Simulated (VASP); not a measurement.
# How U changes MnFe3, part 2 of 3

Aim: follow the moments and the gap of MnFe3 as U grows. The start is a computed cell from the Materials Project.

VASP 6.6.1, plane waves and PAW; the level of theory is named at each step.

Still holding for the runs below: The magnetic state follows from one typed start and may not be the lowest. The k-mesh is coarse for a metal. A U on the itinerant d states of such a compound is hard to justify; it moves the bands at the Fermi level and favours large moments.

So far. Step 3 (Series over U, start order AFM, U 0): Energy at zero smearing: -56.09880 eV. Step 4 (Series over U, start order fm, U 1): Energy at zero smearing: -52.79010 eV.

## 5. Series over U, start order AFM, U 1

This step: r2SCAN, DFT+U (Fe d 1 eV, Mn d 1 eV), spin-polarised from a ferrimagnetic start; plane waves and PAW (Fe, Mn) (VASP 6.6.1).

INCAR

```
SYSTEM = MnFe3
PREC = Accurate
ENCUT = 350
EDIFF = 1E-06
NELM = 150
ISMEAR = 0
SIGMA = 0.05
LREAL = .FALSE.
ALGO = Normal
METAGGA = R2SCAN
LASPH = .TRUE.
NBANDS = 29
ISPIN = 2
MAGMOM = 3 -3 3 -4
LDAU = .TRUE.
LDAUTYPE = 2
LDAUL = 2 2
LDAUU = 1 1
LDAUJ = 0 0
LDAUPRINT = 1
LMAXMIX = 4
LORBIT = 11
LWAVE = .FALSE.
LCHARG = .FALSE.
KPAR = 2
AMIX = 0.2
BMIX = 1E-04
AMIX_MAG = 0.8
BMIX_MAG = 1E-04
NEDOS = 1200
```

POSCAR

```
MnFe3
1.0
    2.4702761989      0.0000000000      0.0000000000
   -1.2351380994      2.1393219426      0.0000000000
    0.0000000000      0.0000000000      7.8265410000
Fe Mn
3 1
Direct
    0.3333333333      0.6666666667      0.7494800000
    0.3333333333      0.6666666667      0.2505200000
    0.6666666667      0.3333333333      0.5000000000
    0.6666666667      0.3333333333      0.0000000000
```

KPOINTS

```
Automatic mesh
0
Gamma
8 8 3
0 0 0
```

PAW data sets: Fe and Mn (PBE family, release 64).

Run with:

```sh
$ mpirun -np 2 vasp_std
```

The log of the run:

```text
[... set-up lines as in an earlier step ...]
 entering main loop
       N       E                     dE             d eps       ncg     rms          rms(c)
DAV:   1     0.182984062874E+03    0.18298E+03   -0.10095E+04  2900   0.111E+03
DAV:   2    -0.451615003698E+02   -0.22815E+03   -0.20913E+03  2900   0.279E+02
DAV:   3    -0.578603406605E+02   -0.12699E+02   -0.11683E+02  3220   0.939E+01
DAV:   4    -0.580358740579E+02   -0.17553E+00   -0.17530E+00  3284   0.121E+01
[...]
DAV:  48    -0.525282437344E+02    0.67708E-03   -0.24798E-04  5213   0.175E-01    0.566E-01
DAV:  49    -0.525280202949E+02    0.22344E-03   -0.41000E-05  4648   0.632E-02    0.594E-01
DAV:  50    -0.525280197423E+02    0.55259E-06   -0.14361E-06  2400   0.130E-02
   1 F= -.52528020E+02 E0= -.52525688E+02  d E =-.466391E-02  mag=     0.7780
```

Run time: 2.4 min. Hardware: 2 MPI ranks of Intel Xeon Platinum 8488C (Sapphire Rapids), shared host; peak memory 0.32 GiB.

OUTCAR, selected parts (step 5):

```text
  Total        5.2630612      5.2630612     13.9332337      0.0000000      0.0000000     -0.0000000
  in kB      203.8719500    203.8719500    539.7230653      0.0000000      0.0000000     -0.0000000
  external PRESSURE =     315.8223218 kB  Pullay stress =       0.0000000 kB

 POSITION                                       TOTAL-FORCE (eV/Angst)
 -----------------------------------------------------------------------------------
     -0.00000      1.42621      5.86584         0.000000     -0.000000      1.007752
     -0.00000      1.42621      1.96071        -0.000000      0.000000      0.334613
      1.23514      0.71311      3.91327        -0.000000      0.000000     -0.515919
      1.23514      0.71311      0.00000        -0.000000      0.000000     -0.826446
 -----------------------------------------------------------------------------------
    total drift:                               -0.000009      0.000005      0.000486

  FREE ENERGIE OF THE ION-ELECTRON SYSTEM (eV)
  ---------------------------------------------------
  free  energy   TOTEN  =       -52.5280197423 eV

  energy  without entropy=      -52.5233558276  energy(sigma->0) =      -52.52568778

 magnetization (x)
# of ion       s       p       d       tot
------------------------------------------
    1        0.009  -0.055   2.597   2.552
    2       -0.005   0.028  -2.401  -2.378
    3        0.006  -0.045   2.591   2.552
    4       -0.015  -0.004  -1.963  -1.982
--------------------------------------------------
tot         -0.005  -0.075   0.824   0.744

[... 2 parts as in an earlier step ...]

[... 1 further part left out ...]
[key lines of the parts left out:]
E-fermi :   7.3693
```

EDIFF was met while the residual of the charge density, rms(c), still stood at 0.06, so the density had not settled and the numbers of this run are doubtful.

Energy at zero smearing: -52.52569 eV.

## 6. Series over U, start order fm, U 4

This step: r2SCAN, DFT+U (Fe d 4 eV, Mn d 4 eV), spin-polarised from a ferromagnetic start; plane waves and PAW (Fe, Mn) (VASP 6.6.1).

Changes to INCAR since step 5:

```diff
@@ -13,8 +13,8 @@
 ISPIN = 2
-MAGMOM = 3 -3 3 -4
+MAGMOM = 3 3 3 4
 LDAU = .TRUE.
-LDAUTYPE = 2
+LDAUTYPE = 1
 LDAUL = 2 2
-LDAUU = 1 1
-LDAUJ = 0 0
+LDAUU = 4 4
+LDAUJ = 0.5 0.5
 LDAUPRINT = 1
```

POSCAR is that of step 5.

KPOINTS is that of step 5.

Run with:

```sh
$ mpirun -np 2 vasp_std
```

The log of the run:

```text
[... set-up lines as in an earlier step ...]
 entering main loop
       N       E                     dE             d eps       ncg     rms          rms(c)
DAV:   1     0.191452409891E+03    0.19145E+03   -0.10666E+04  2320   0.115E+03
DAV:   2    -0.344322528746E+02   -0.22588E+03   -0.21175E+03  2320   0.272E+02
DAV:   3    -0.476745589841E+02   -0.13242E+02   -0.12833E+02  2540   0.934E+01
DAV:   4    -0.478520713312E+02   -0.17751E+00   -0.17736E+00  2676   0.121E+01
[...]
DAV:  23    -0.463895565851E+02   -0.14005E-04   -0.13723E-06  1574   0.150E-02    0.352E-03
DAV:  24    -0.463895602885E+02   -0.37033E-05   -0.39146E-07  1280   0.919E-03    0.201E-03
DAV:  25    -0.463895593278E+02    0.96067E-06   -0.10489E-07  1275   0.469E-03
   1 F= -.46389559E+02 E0= -.46388296E+02  d E =-.252719E-02  mag=    12.0970
```

It took 58 s on 2 MPI ranks; peak memory 0.31 GiB; 1.9 min of CPU time.

From OUTCAR (step 6):

```text
  Total       14.0657129     14.0657129     22.6320385      0.0000000      0.0000000      0.0000000
  in kB      544.8548306    544.8548306    876.6832936      0.0000000      0.0000000      0.0000000
  external PRESSURE =     655.4643183 kB  Pullay stress =       0.0000000 kB

 POSITION                                       TOTAL-FORCE (eV/Angst)
 -----------------------------------------------------------------------------------
     -0.00000      1.42621      5.86584        -0.000000      0.000000      0.059251
     -0.00000      1.42621      1.96071        -0.000000      0.000000     -0.059251
      1.23514      0.71311      3.91327        -0.000000      0.000000      0.000000
      1.23514      0.71311      0.00000         0.000000     -0.000000      0.000000
 -----------------------------------------------------------------------------------
    total drift:                                0.000012     -0.000007     -0.000000

  FREE ENERGIE OF THE ION-ELECTRON SYSTEM (eV)
  ---------------------------------------------------
  free  energy   TOTEN  =       -46.3895593278 eV

  energy  without entropy=      -46.3870321363  energy(sigma->0) =      -46.38829573

 magnetization (x)
# of ion       s       p       d       tot
------------------------------------------
    1       -0.022  -0.116   2.993   2.854
    2       -0.022  -0.116   2.993   2.854
    3       -0.018  -0.113   2.975   2.844
    4       -0.004  -0.049   3.822   3.769
--------------------------------------------------
tot         -0.066  -0.395  12.782  12.321

[... 2 parts as in an earlier step ...]

[... 1 further part left out ...]
[key lines of the parts left out:]
E-fermi :   7.8699
```

Energy at zero smearing: -46.38830 eV.

The run ends at a pressure of 65.55 GPa, with forces up to 0.059 eV/Å.

## 7. Series over U, start order AFM, U 4

This step: r2SCAN, DFT+U (Fe d 4 eV, Mn d 4 eV), spin-polarised from a ferrimagnetic start; plane waves and PAW (Fe, Mn) (VASP 6.6.1).

Changes to INCAR since step 6:

```diff
@@ -13,3 +13,3 @@
 ISPIN = 2
-MAGMOM = 3 3 3 4
+MAGMOM = 3 -3 3 -4
 LDAU = .TRUE.
```

POSCAR is that of step 6.

KPOINTS is that of step 6.

Run with:

```sh
$ mpirun -np 2 vasp_std
```

The log of the run:

```text
[... set-up lines as in an earlier step ...]
 entering main loop
       N       E                     dE             d eps       ncg     rms          rms(c)
DAV:   1     0.191772167389E+03    0.19177E+03   -0.10148E+04  2900   0.112E+03
DAV:   2    -0.349086902133E+02   -0.22668E+03   -0.20870E+03  2900   0.278E+02
DAV:   3    -0.494790338118E+02   -0.14570E+02   -0.13673E+02  3225   0.101E+02
DAV:   4    -0.496699040298E+02   -0.19087E+00   -0.19068E+00  3274   0.125E+01
[...]
DAV:  28    -0.458108213015E+02    0.67330E-05   -0.57076E-06  2921   0.190E-02    0.289E-03
DAV:  29    -0.458108176802E+02    0.36213E-05   -0.18540E-06  2155   0.119E-02    0.184E-03
DAV:  30    -0.458108183178E+02   -0.63762E-06   -0.56208E-07  1613   0.708E-03
   1 F= -.45810818E+02 E0= -.45809281E+02  d E =-.307527E-02  mag=    -1.3387
```

Run time: 81 s. Hardware: 2 MPI ranks; peak memory 0.31 GiB; 2.7 min of CPU time.

Parts of OUTCAR (step 7):

```text
  Total       16.0303479     16.0303479     21.1283682      0.0000000      0.0000000     -0.0000000
  in kB      620.9576854    620.9576854    818.4365462      0.0000000      0.0000000     -0.0000000
  external PRESSURE =     686.7839723 kB  Pullay stress =       0.0000000 kB

 POSITION                                       TOTAL-FORCE (eV/Angst)
 -----------------------------------------------------------------------------------
     -0.00000      1.42621      5.86584         0.000000     -0.000000      0.145191
     -0.00000      1.42621      1.96071        -0.000000      0.000000      0.217120
      1.23514      0.71311      3.91327        -0.000000      0.000000     -0.282310
      1.23514      0.71311      0.00000         0.000000      0.000000     -0.080002
 -----------------------------------------------------------------------------------
    total drift:                               -0.000005      0.000003     -0.001862

  FREE ENERGIE OF THE ION-ELECTRON SYSTEM (eV)
  ---------------------------------------------------
  free  energy   TOTEN  =       -45.8108183178 eV

  energy  without entropy=      -45.8077430477  energy(sigma->0) =      -45.80928068

 magnetization (x)
# of ion       s       p       d       tot
------------------------------------------
    1        0.016  -0.031   2.803   2.787
    2       -0.010   0.034  -3.001  -2.977
    3        0.011  -0.032   2.903   2.882
    4       -0.023  -0.034  -3.901  -3.958
--------------------------------------------------
tot         -0.006  -0.063  -1.196  -1.266

[... 2 parts as in an earlier step ...]

[... 1 further part left out ...]
[key lines of the parts left out:]
E-fermi :   7.9521
```

Spin moment in the PAW sphere by atom:

```
atom  spin moment in the PAW sphere (μB)
 Fe1                                2.79
 Fe2                               -2.98
 Fe3                                2.88
 Mn4                               -3.96
```

Energy at zero smearing: -45.80928 eV.

The run ends at a pressure of 68.68 GPa, with forces up to 0.28 eV/Å.

## 8. Series over U, start order fm, U 6

This step: r2SCAN, DFT+U (Fe d 6 eV, Mn d 6 eV), spin-polarised from a ferromagnetic start; plane waves and PAW (Fe, Mn) (VASP 6.6.1).

Changes to INCAR since step 7:

```diff
@@ -13,8 +13,8 @@
 ISPIN = 2
-MAGMOM = 3 -3 3 -4
+MAGMOM = 3 3 3 4
 LDAU = .TRUE.
-LDAUTYPE = 1
+LDAUTYPE = 2
 LDAUL = 2 2
-LDAUU = 4 4
-LDAUJ = 0.5 0.5
+LDAUU = 6 6
+LDAUJ = 0 0
 LDAUPRINT = 1
```

POSCAR is that of step 7.

KPOINTS is that of step 7.

Run with:

```sh
$ mpirun -np 2 vasp_std
```

The log of the run:

```text
[... set-up lines as in an earlier step ...]
 entering main loop
       N       E                     dE             d eps       ncg     rms          rms(c)
DAV:   1     0.198377978347E+03    0.19838E+03   -0.10738E+04  2320   0.115E+03
DAV:   2    -0.261750196964E+02   -0.22455E+03   -0.21070E+03  2320   0.269E+02
DAV:   3    -0.408136612410E+02   -0.14639E+02   -0.14321E+02  2540   0.973E+01
DAV:   4    -0.410059154771E+02   -0.19225E+00   -0.19212E+00  2680   0.123E+01
[...]
DAV:  23    -0.411117436012E+02   -0.20067E-04   -0.13618E-05  3005   0.545E-02    0.783E-03
DAV:  24    -0.411117514848E+02   -0.78836E-05   -0.54681E-06  2446   0.284E-02    0.401E-03
DAV:  25    -0.411117515837E+02   -0.98937E-07   -0.32117E-06  1948   0.138E-02
   1 F= -.41111752E+02 E0= -.41110741E+02  d E =-.202088E-02  mag=    13.3437
```

Run time: 54 s. Hardware: 2 MPI ranks; peak memory 0.3 GiB.

From OUTCAR (step 8):

```text
  Total       19.7114232     19.7114232     25.0827303      0.0000000      0.0000000      0.0000000
  in kB      763.5492260    763.5492260    971.6142280      0.0000000      0.0000000      0.0000000
  external PRESSURE =     832.9042267 kB  Pullay stress =       0.0000000 kB

 POSITION                                       TOTAL-FORCE (eV/Angst)
 -----------------------------------------------------------------------------------
     -0.00000      1.42621      5.86584        -0.000000      0.000000     -0.361548
     -0.00000      1.42621      1.96071         0.000000      0.000000      0.361548
      1.23514      0.71311      3.91327        -0.000000     -0.000000      0.000000
      1.23514      0.71311      0.00000         0.000000     -0.000000      0.000000
 -----------------------------------------------------------------------------------
    total drift:                                0.000002     -0.000001     -0.000000

  FREE ENERGIE OF THE ION-ELECTRON SYSTEM (eV)
  ---------------------------------------------------
  free  energy   TOTEN  =       -41.1117515837 eV

  energy  without entropy=      -41.1097307066  energy(sigma->0) =      -41.11074115

 magnetization (x)
# of ion       s       p       d       tot
------------------------------------------
    1       -0.011  -0.093   3.245   3.141
    2       -0.011  -0.093   3.245   3.141
    3       -0.003  -0.070   3.285   3.212
    4        0.005  -0.010   4.167   4.162
--------------------------------------------------
tot         -0.020  -0.266  13.942  13.655

[... 2 parts as in an earlier step ...]

[... 1 further part left out ...]
[key lines of the parts left out:]
E-fermi :   8.1076
```

Spin moment in the PAW sphere by atom:

```
atom  spin moment in the PAW sphere (μB)
 Fe1                                3.14
 Fe2                                3.14
 Fe3                                3.21
 Mn4                                4.16
```

Energy at zero smearing: -41.11074 eV.

The run ends at a pressure of 83.29 GPa, with forces up to 0.36 eV/Å.

## 9. Series over U, start order AFM, U 6

This step: r2SCAN, DFT+U (Fe d 6 eV, Mn d 6 eV), spin-polarised from a ferrimagnetic start; plane waves and PAW (Fe, Mn) (VASP 6.6.1).

Changes to INCAR since step 8:

```diff
@@ -13,3 +13,3 @@
 ISPIN = 2
-MAGMOM = 3 3 3 4
+MAGMOM = 3 -3 3 -4
 LDAU = .TRUE.
```

POSCAR is that of step 8.

KPOINTS is that of step 8.

Run with:

```sh
$ mpirun -np 2 vasp_std
```

The log of the run:

```text
[... set-up lines as in an earlier step ...]
 entering main loop
       N       E                     dE             d eps       ncg     rms          rms(c)
DAV:   1     0.199415992524E+03    0.19942E+03   -0.10208E+04  2900   0.112E+03
DAV:   2    -0.255906355442E+02   -0.22501E+03   -0.20804E+03  2900   0.277E+02
DAV:   3    -0.422593908218E+02   -0.16669E+02   -0.15923E+02  3235   0.108E+02
DAV:   4    -0.424737574898E+02   -0.21437E+00   -0.21419E+00  3248   0.130E+01
[...]
DAV:  32    -0.405080925809E+02    0.22753E-05   -0.32912E-07  1573   0.692E-03    0.146E-03
DAV:  33    -0.405080936072E+02   -0.10263E-05   -0.13710E-07  1495   0.459E-03    0.131E-03
DAV:  34    -0.405080936501E+02   -0.42870E-07   -0.91942E-08  1520   0.398E-03
   1 F= -.40508094E+02 E0= -.40505969E+02  d E =-.424942E-02  mag=    -1.2127
```

The job ended after 89 s (2 MPI ranks; peak memory 0.31 GiB; 2.9 min of CPU time).

Parts of OUTCAR (step 9):

```text
  Total       20.3368586     20.3368586     25.1012801      0.0000000      0.0000000      0.0000000
  in kB      787.7763290    787.7763290    972.3327818      0.0000000      0.0000000      0.0000000
  external PRESSURE =     849.2951466 kB  Pullay stress =       0.0000000 kB

 POSITION                                       TOTAL-FORCE (eV/Angst)
 -----------------------------------------------------------------------------------
     -0.00000      1.42621      5.86584        -0.000000      0.000000     -0.332443
     -0.00000      1.42621      1.96071         0.000000     -0.000000      0.263202
      1.23514      0.71311      3.91327         0.000000     -0.000000     -0.101587
      1.23514      0.71311      0.00000        -0.000000      0.000000      0.170829
 -----------------------------------------------------------------------------------
    total drift:                               -0.000008      0.000004     -0.001543

  FREE ENERGIE OF THE ION-ELECTRON SYSTEM (eV)
  ---------------------------------------------------
  free  energy   TOTEN  =       -40.5080936501 eV

  energy  without entropy=      -40.5038442342  energy(sigma->0) =      -40.50596894

 magnetization (x)
# of ion       s       p       d       tot
------------------------------------------
    1        0.018  -0.022   3.081   3.077
    2       -0.012   0.030  -3.181  -3.162
    3        0.017  -0.008   3.217   3.226
    4       -0.026  -0.053  -4.205  -4.283
--------------------------------------------------
tot         -0.003  -0.052  -1.087  -1.142

[... 2 parts as in an earlier step ...]

[... 1 further part left out ...]
[key lines of the parts left out:]
E-fermi :   8.4586
```

Energy at zero smearing: -40.50597 eV.

The run ends at a pressure of 84.93 GPa, with forces up to 0.33 eV/Å.

## 10. Series over U, start order fm, U 8

This step: r2SCAN, DFT+U (Fe d 8 eV, Mn d 8 eV), spin-polarised from a ferromagnetic start; plane waves and PAW (Fe, Mn) (VASP 6.6.1).

Changes to INCAR since step 9:

```diff
@@ -13,3 +13,3 @@
 ISPIN = 2
-MAGMOM = 3 -3 3 -4
+MAGMOM = 3 3 3 4
 LDAU = .TRUE.
@@ -17,3 +17,3 @@
 LDAUL = 2 2
-LDAUU = 6 6
+LDAUU = 8 8
 LDAUJ = 0 0
```

POSCAR is that of step 9.

KPOINTS is that of step 9.

Run with:

```sh
$ mpirun -np 2 vasp_std
```

The log of the run:

```text
[... set-up lines as in an earlier step ...]
 entering main loop
       N       E                     dE             d eps       ncg     rms          rms(c)
DAV:   1     0.202843717376E+03    0.20284E+03   -0.10798E+04  2320   0.116E+03
DAV:   2    -0.198991098944E+02   -0.22274E+03   -0.20903E+03  2320   0.267E+02
DAV:   3    -0.358279434522E+02   -0.15929E+02   -0.15624E+02  2545   0.100E+02
DAV:   4    -0.360405278983E+02   -0.21258E+00   -0.21246E+00  2667   0.127E+01
[...]
DAV:  28    -0.378442225238E+02    0.49412E-05   -0.93075E-07  1567   0.990E-03    0.159E-03
DAV:  29    -0.378442211363E+02    0.13875E-05   -0.15159E-07  1250   0.400E-03    0.120E-03
DAV:  30    -0.378442207450E+02    0.39127E-06   -0.65081E-08  1210   0.333E-03
   1 F= -.37844221E+02 E0= -.37843748E+02  d E =-.945644E-03  mag=    13.6200
```

Wall time 68 s (2 MPI ranks); peak memory 0.3 GiB.

## Correction: the electronic cycle stopped too early

The electronic cycle of the single point in step 5 ended like this:

```text
DAV:  48    -0.525282437344E+02    0.67708E-03   -0.24798E-04  5213   0.175E-01    0.566E-01
DAV:  49    -0.525280202949E+02    0.22344E-03   -0.41000E-05  4648   0.632E-02    0.594E-01
DAV:  50    -0.525280197423E+02    0.55259E-06   -0.14361E-06  2400   0.130E-02
```

It met EDIFF = 1e-06 eV while the density's residual, rms(c) in the last column, was still 0.059. EDIFF only tests the change in energy from one step to the next, and that can pause while the density is still moving.

The rerun has a tighter EDIFF. Gentler mixing helps it to converge. Changes to INCAR:

```diff
-EDIFF = 1E-06
+EDIFF = 1E-09
-NELM = 150
+NELM = 500
-AMIX = 0.2
+AMIX = 0.1
-BMIX = 1E-04
+BMIX = 1
-AMIX_MAG = 0.8
+AMIX_MAG = 0.4
-BMIX_MAG = 1E-04
+BMIX_MAG = 1
+AMIN = 0.01
```

Started by `mpirun -np 2 vasp_std`, it ends with:

```text
DAV:  49    -0.526040331392E+02   -0.28808E-08    0.29966E-13  1495   0.432E-06    0.987E-07
DAV:  50    -0.526040331369E+02    0.22851E-08   -0.39676E-14  1495   0.180E-06    0.635E-07
DAV:  51    -0.526040331369E+02    0.61846E-10    0.33994E-13  1485   0.137E-06
   1 F= -.52604033E+02 E0= -.52601487E+02  d E =-.509148E-02  mag=    -0.3109
```

The runs side by side:

| run | EDIFF (eV) | last rms(c) | energy (eV) | largest atomic moment (μB) | largest force (eV/Å) | wall time |
| --- | --- | --- | --- | --- | --- | --- |
| first run | 1e-06 | 5.9e-02 | -52.5257 | 2.552 | 1.008 | 2.4 min |
| the same again | 1e-06 | 5.9e-02 | -52.5257 | 2.552 | 1.008 | 1.7 min |
| test | 1e-08 | 9.3e-07 | -52.6015 | 2.910 | 0.749 | 84 s |
| rerun | 1e-09 | 6.4e-08 | -52.6015 | 2.910 | 0.749 | 94 s |

The last step of the series changes these results by at most 0.0001 eV, 0.001 μB and 0.001 eV/Å, which is about how well the rerun is converged in this setting. The first run was on 2 MPI ranks of Intel Xeon Platinum 8488C (Sapphire Rapids), shared host. The new runs used another build of VASP 6.6.1, on 2 MPI ranks of AMD EPYC (Zen 4) in a virtual machine, shared host.

The energy goes from -52.5257 to -52.6015 eV, the largest atomic moment goes from 2.552 to 2.910 μB (+14.0 %) and the largest force goes from 1.008 to 0.749 eV/Å (-25.7 %). The first input, converged more tightly, ends 19 meV an atom lower than the first run, so that run had either stopped well short of this solution or held another electronic state. The rerun also ends with another magnetic moment than the first run. Single force components change by up to 0.275 eV/Å. The new values replace the first ones. Whatever else rests on the first run is still printed as it gave it, and may be off too.

(Continued in part 3 of 3.)

[Lines on the potential files, build, host, timing and source positions are cut from VASP's logs without a mark.]

[Logs are printed without paths, hosts, clocks, repeated set-up lines and the standing remarks that a program may print on its own settings, such as how far it seeks lower states.]

[Hosts, paths, dates, database ids (printed as entryN), source tags and the programs' standing remarks are cut or masked in the printed files.]

[In band tables of VASP the shares of atoms and orbitals are scaled to a sum of 1 inside the atoms' spheres.]

[Runs that stopped without an error message from VASP are left out.]
